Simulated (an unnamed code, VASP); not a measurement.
# Cross-check of Te2Mo between VASP and the unnamed code, part 2 of 2

Wanted: the spread between two codes on one cell, functional and k mesh. The cell is taken from a series of runs on this material, whose earlier steps may have relaxed, scaled, displaced or heated it; both programs get it as it stands. Other levels of theory on this material are compared in a session of their own.

VASP 6.6.1 and the unnamed code.

So far: Starting point; VASP: zone-centre phonons, PBEsol.

**3. The unnamed code: zone-centre phonons, PBEsol**

Level of this step: the unnamed code beside VASP: Kohn-Sham DFT, plane waves, PBEsol (unnamed code).

The unnamed code runs on its PAW soft_1 files.

The same cell, functional and mesh now go to the unnamed code, which takes its cutoff from its data sets.

Input file input.yaml:

```yaml
crystal:
  lattice:
    - [3.3862468047, 0.0, 0.0]
    - [-1.6931234024, 2.9325757564, 0.0]
    - [0.0, 0.0, 31.0]
  atoms:
    - { symbol: Mo, position: [0.3333333333, 0.6666666667, 0.3225806452] }
    - { symbol: Te, position: [0.6666666667, 0.3333333333, 0.3821159856] }
    - { symbol: Te, position: [0.6666666667, 0.3333333333, 0.2630453048] }
  periodic: [true, true, false]
kpoints:
  mp_grid: { grid: [9, 9, 1] }
hamiltonian:
  xc: pbesol
  pseudopotentials: { kind: paw, paw: { folder: soft_1 }, xc_functional: pbe }
scf:
  occupations: { method: fixed }
output:
  eigenvalues: true
phonons:
  method: dfpt
```

Command:

```sh
$ dft run input.yaml --threads 4 --pin off --max-ram 16384MiB --backend cpu --events-out ev --progress --plain --runs-dir out
```

Numbers of over 12 decimals in the logs are rounded to 6 here.

Output:

```text
Warning: crystal.symmetry: narrowed to the stabiliser of the run's FFT grids — unitary ops 12 → 6. A phonons.method: dfpt run fills in the rows of the dynamical matrix that it does not solve by its symmetry operations, which is exact only for operations that map its FFT grids onto themselves: filled in by any other, the frequencies could depend on the order in which like atoms are typed, or, by more than the grids' own error, on where the crystal sits among the grids' points. Excluded: 6 operations. The run can therefore solve more perturbations, solve them on more k-points, or both, and cost more. [rest of the remark cut]
Engine: dft, aarch64-unknown-linux-gnu
Pseudopotentials: kind: paw
Pseudopotential: Mo, paw, valence charge 14, recommended cutoff 420 eV (normal), soft_1/Mo.paw
Pseudopotential: Te, paw, valence charge 16, recommended cutoff 420 eV (normal), soft_1/Te.paw
Functional definition: PBEsol
  exchange = pbesol_x
  correlation = pbesol_c
Crystal: 3 atoms, lattice volume = 307.843 Å³
Basis set: ecut = 420 eV, 6043 PW (Γ), exchange–correlation on 48×48×432 points (8 copies of the dense FFT grid, shifted against one another)
Bands: 28, of which v1, the nominal top of the filled ones, is band 23 counted from 1 (22 counted from 0)
Symmetry: 12 space group operations
k-points: 25 of 81 (irreducible under 2 space group operations, time reversal used)
Non-local potential: Mo, projectors of the file, l = 0: 3, l = 1: 2, l = 2: 2, l = 3: 1
Non-local potential: Te, projectors of the file, l = 0: 2, l = 1: 2, l = 2: 2, l = 3: 1
PAW form: soft (Blöchl's): semilocal exchange-correlation on the pseudo side does not see the compensation charge
PAW frozen core: Mo, regenerated for the run's functional, and the local potential with it (the file was generated under x = pbe(κ = 0.804, μ = 0.219515), c = pbe(β = 0.066725))
PAW frozen core: Te, regenerated for the run's functional, and the local potential with it (the file was generated under x = pbe(κ = 0.804, μ = 0.219515), c = pbe(β = 0.066725))
PAW one-centre angular grid: Mo, 590 points (default); XC on 64 Gauss nodes
PAW one-centre angular grid: Te, 590 points (default); XC on 64 Gauss nodes
Initial density: superposition of atomic densities (neutral atoms: chi_scale 0, normalization atom)
Initial wavefunctions: pseudopotential atomic-orbital guess
Functional: x = pbesol(κ = 0.804, μ = 0.123457), c = pbesol(β = 0.046)
SCF iter   1: F=—  HF=-18702.154754 eV  |F-HF|=—  |Δ(HF+E_count)|=         —  Δρ=2.33e-2  dr2=2.35e0  ethr=3.10e-3  ⟨swp⟩=7.4  Hψ=3540  notcnv=0  defer=69
preconditioner: auto → Resta (q_TF=auto, 1.987 Å⁻¹)  ε∞=2.3  [insulator: Δε(μ)=1.371 eV  Ē_g=7.993 eV  n_scr=18 (ndim 8)  ℏωp=9.0 eV  f_vac=0.741  ε∞_Penn≈2.3  vacuum switching on, ρ_ref=4.6e-3 e/Å³]
SCF iter   2: F=—  HF=-18701.525752 eV  |F-HF|=—  |Δ(HF+E_count)|=   6.29e-1  Δρ=9.33e-3  dr2=9.11e-1  ethr=3.10e-3  ⟨swp⟩=4.0  Hψ=1570  notcnv=0  defer=67
SCF iter   3: F=—  HF=-18701.547118 eV  |F-HF|=—  |Δ(HF+E_count)|=   2.14e-2  Δρ=1.11e-2  dr2=1.16e0  ethr=1.98e-3  ⟨swp⟩=4.2  Hψ=1242  notcnv=0  defer=74
SCF iter   4: F=—  HF=-18701.413480 eV  |F-HF|=—  |Δ(HF+E_count)|=   1.34e-1  Δρ=3.00e-3  dr2=1.87e-2  ethr=1.98e-3  ⟨swp⟩=2.9  Hψ=1103  notcnv=0  defer=71
SCF iter   5: F=—  HF=-18701.417809 eV  |F-HF|=—  |Δ(HF+E_count)|=   4.33e-3  Δρ=1.77e-3  dr2=1.85e-2  ethr=4.06e-5  ⟨swp⟩=4.0  Hψ=1620  notcnv=0  defer=75
SCF iter   6: F=—  HF=-18701.415369 eV  |F-HF|=—  |Δ(HF+E_count)|=   2.44e-3  Δρ=6.08e-4  dr2=1.62e-3  ethr=4.01e-5  ⟨swp⟩=3.0  Hψ=966  notcnv=0  defer=75
SCF iter   7: F=—  HF=-18701.415057 eV  |F-HF|=—  |Δ(HF+E_count)|=   3.12e-4  Δρ=7.80e-5  dr2=2.67e-5  ethr=3.52e-6  ⟨swp⟩=3.9  Hψ=1664  notcnv=0  defer=75
SCF iter   8: F=—  HF=-18701.415055 eV  |F-HF|=—  |Δ(HF+E_count)|=   2.39e-6  Δρ=2.36e-5  dr2=3.09e-6  ethr=5.80e-8  ⟨swp⟩=4.5  Hψ=1673  notcnv=0  defer=70
SCF iter   9: F=—  HF=-18701.415050 eV  |F-HF|=—  |Δ(HF+E_count)|=   5.07e-6  Δρ=1.69e-5  dr2=1.24e-6  ethr=6.71e-9  ⟨swp⟩=3.2  Hψ=1311  notcnv=0  defer=74
SCF iter  10: F=—  HF=-18701.415050 eV  |F-HF|=—  |Δ(HF+E_count)|=   2.27e-7  Δρ=9.84e-7  dr2=2.89e-9  ethr=2.71e-9  ⟨swp⟩=3.9  Hψ=1399  notcnv=0  defer=74
SCF iter  11: F=—  HF=-18701.415050 eV  |F-HF|=—  |Δ(HF+E_count)|=   2.79e-9  Δρ=2.83e-7  dr2=3.83e-10  ethr=6.29e-12  ⟨swp⟩=4.1  Hψ=1730  notcnv=0  defer=74
SCF iter  12: F=-18701.415050 eV  HF=-18701.415050 eV  |F-HF|=7.28e-11  |Δ(HF+E_count)|=  1.42e-10  Δρ=1.02e-7  dr2=3.62e-11  ethr=1.00e-12  ⟨swp⟩=29.0  Hψ=7582  notcnv=0
SCF 1 converged in 12 iterations: F = -18701.415050 eV  dr2 = 3.62e-11
  greatest PAW one-centre occupation: 0.999 electrons in one spin orbital (limit 2), on the Mo atom at site 0 (counted from 0), in its partial waves of l = 0
DFPT response loops at Γ: preconditioner auto → none (the input reference at scf.mixing.eps_inf says where Resta's filter doesn't serve); β = 0.50; Broyden in place of MSR1
SCF converged after 12 iterations
Free energy (F): -18701.415050 eV
Harris-Foulkes:  -18701.415050 eV  (|F-HF|=7.28e-11)
Internal energy: -18701.415050 eV  (E = F + TS)
E sigma→0 (E₀):  -18701.415050 eV
Fermi energy:    -4.762585 eV
--- Per-component energies (eV) ---
  E_band       = -1359.470228
  E_kinetic    = 772.189332
  E_local      = -117199.426529  (includes V_loc(G=0)·N_el)
  E_nonlocal   = 289.647447
  E_hartree    = 58080.043886
  E_xc         = -419.795271
  E_vxc        = -425.084176  (∫ρ·V_xc dr)
  E_paw        = -12343.788012  (= ΣΔE_a)
  E_vpaw       = -956.884536  (= ΣTr[D̂ρ^β])
  E_aug_tail   = 0.000220  (compensation charges beyond the density's cutoff)
  E_ewald      = 52118.754955
  E_core_change = 0.958922  (= ΣΔE_core)
  E_smearing   = -0.000000  (= −TS)
  E_closure    = -0.000000  (closes the sum)
  Σ components = -18701.415050   (vs F -18701.415050, Δ=0.00e0)
--- Band table (eV; the first three rows and the last of 25) ---
  k-point 0: bands = [... 19 lower, -6.2555, -5.7283, -5.4378, -5.4378, -1.1708 (-1.1708°), -1.1708 (-1.1708°), -0.8975, -0.8975, ... 1 higher]
  k-point 1: bands = [... 19 lower, -6.0869, -5.6922, -5.6794, -5.4725, -1.9968, -1.9364, -1.3256 (-1.3256°), -1.0693, ... 1 higher]
  k-point 2: bands = [... 19 lower, -6.2037, -5.9957, -5.7706, -5.6361, -3.2377, -2.4592, -2.1302, -0.9225, ... 1 higher]
  k-point 24: bands = [... 19 lower, -7.8817, -7.1926, -6.1780, -5.1335, -3.5710, -2.7329, -2.6703, -1.1027, ... 1 higher]
  ° read free of the cell's end (the report's vacuum.weakly_bound_levels)
--- Phonons (Γ-DFPT): 6 representative perturbations + reference, on 25 of 81 k-points (Σ response iterations 25) ---
  ASR residual: 3.539e-4 → 0.000e0 eV/Å²; symmetrization residual: 2.197e-5 eV/Å²
  The last average, over the group as it would stand without the narrowing to the FFT grids, took up to 3.678e-6 eV/Å² of the zone centre's force constants
  ASR residual per site (eV/Å²): 3.54e-4 6.61e-5 6.83e-5
  Γ frequencies (cm⁻¹): 0.00 0.00 0.00 118.61 118.61 173.83 239.99 239.99 297.51
  non-analytic LO–TO correction: not included (Born effective charges unavailable; polar crystals: no LO–TO splitting at Γ)
```

The job ended after 48 s (4 threads of Arm Neoverse V1, shared host; peak memory 1.1 GiB).

In the SCF lines HF is the Harris–Foulkes energy and dr2 the Hartree energy of the density residual, in eV; the loop may stop once dr2 is under the threshold and the program's other checks hold. Hψ counts applications of the Hamiltonian.

**4. Comparison**

Known differences besides the potentials themselves: fixed occupations in the unnamed code, narrow Gaussian smearing in VASP; the unnamed code cuts the interaction across the vacuum, VASP repeats the sheet with a dipole correction (LDIPOL); the data sets hold 46 valence electrons in the unnamed code (on its PAW soft_1 files) and 26 in VASP; the cutoff is 420 eV in the unnamed code and 500 eV in VASP; the unnamed code makes its cores anew for this functional, VASP keeps those of its PBE data sets. Total energies have different zeros and are not compared.

Compared:

```tsv
quantity	unnamed code	VASP	difference
frequency 1 of the sorted lists (cm⁻¹)	0.0	-115.0	+115.0
```

That frequency is where the two lists differ most. Here are all the zone-centre modes by rising frequency (cm⁻¹; imaginary ones negative). Three are rigid translations and should lie at zero:

```tsv
program	modes
unnamed code	0.0, 0.0, 0.0, 118.6, 118.6, 173.8, 240.0, 240.0, 297.5
VASP	-115.0, 0.0, 0.0, 118.6, 118.6, 174.4, 240.0, 240.0, 395.7
```

Not compared: the zone-centre modes one by one (VASP has an acoustic mode far from zero). Where the cell holds vacuum, a pressure given here is an average over it and none of the material.

**5. What came out**

| Quantity | Value |
| --- | --- |
| difference in frequency 1 of the sorted lists (zone-centre phonons, PBEsol) | 115 cm⁻¹ |

The difference in frequency 1 of the sorted lists is 115 cm⁻¹ (zone-centre phonons, PBEsol). The data sets hold unlike numbers of valence electrons (46 in the unnamed code and 26 in VASP), so part of the differences may come from the potentials. What causes the difference of the zone-centre phonons, PBEsol pair stays open here. 5 further pairs of this series are not shown here. How closely two codes agree says nothing of how well the functional describes the real material.

**Rerun: the dipole correction in a response run**

The run discussed here is shown in an earlier part, not in this one.

The input of VASP's phonon run of Te2Mo at PBEsol with 102.61 Å³ of cell an atom combines linear response (IBRION = 8) with the dipole correction (LDIPOL). VASP doesn't warn of that, but in this version the combination can spoil the modes that move atoms along the normal. The modes show it: a free slab can be moved in any direction at no cost, so three of them must be zero, yet only two lie within 10 cm⁻¹ of zero.

The rerun leaves the dipole correction out. Changes to INCAR:

```diff
-LDIPOL = .TRUE.
-IDIPOL = 3
-DIPOL = 0.5 0.5 0.323
-LVHAR = .TRUE.
```

VASP rounds the bands to 20 for these ranks. The runs side by side:

| run | LDIPOL |
| --- | --- |
| first run | on |
| rerun | off |
| finite displacements | on |

The modes in cm⁻¹, with imaginary ones negative and each column sorted, so that a row need not be the same vibration throughout:

| no. | first run | rerun | finite displacements | unnamed code, unchanged |
| --- | --- | --- | --- | --- |
| 1 | -115.0 | 0.0 | 0.0 | 0.0 |
| 2 | 0.0 | 0.0 | 0.0 | 0.0 |
| 3 | 0.0 | 0.0 | 0.0 | 0.0 |
| 4 | 118.6 | 118.6 | 118.6 | 118.6 |
| 5 | 118.6 | 118.6 | 118.6 | 118.6 |
| 6 | 174.4 | 174.5 | 174.5 | 173.8 |
| 7 | 240.0 | 240.0 | 240.0 | 240.0 |
| 8 | 240.0 | 240.0 | 240.0 | 240.0 |
| 9 | 395.7 | 298.5 | 298.5 | 297.5 |

Finite displacements (IBRION = 6) are an independent check, and do work with the dipole correction. Row by row, the rerun and that check differ by at most 0.1 cm⁻¹. The first run was on 2 MPI ranks of Intel Xeon Platinum 8259CL at 2.50GHz (Skylake/Cascade Lake), shared host. The new runs used another build of VASP 6.6.1, on 8 MPI ranks of AMD EPYC (Zen 4) in a virtual machine, shared host.

Row by row, the first run and the rerun differ most at no. 1 (-115.0 against 0.0 cm⁻¹) and no. 9 (395.7 against 298.5 cm⁻¹). Row by row, the rerun and the unnamed code differ by at most 1.0 cm⁻¹. The new values replace the first ones. The other numbers above are still those of the first settings.

[Lines on the potential files, build, host, timing and source positions are cut from VASP's logs without a mark.]

[Logs are printed without paths, hosts, clocks, repeated set-up lines and the standing remarks that a program may print on its own settings, such as how far it seeks lower states.]

[Hosts, paths, dates, database ids (printed as entryN), source tags and the programs' standing remarks are cut or masked in the printed files.]

[VASP runs that did not converge can be left out without a line of their own.]
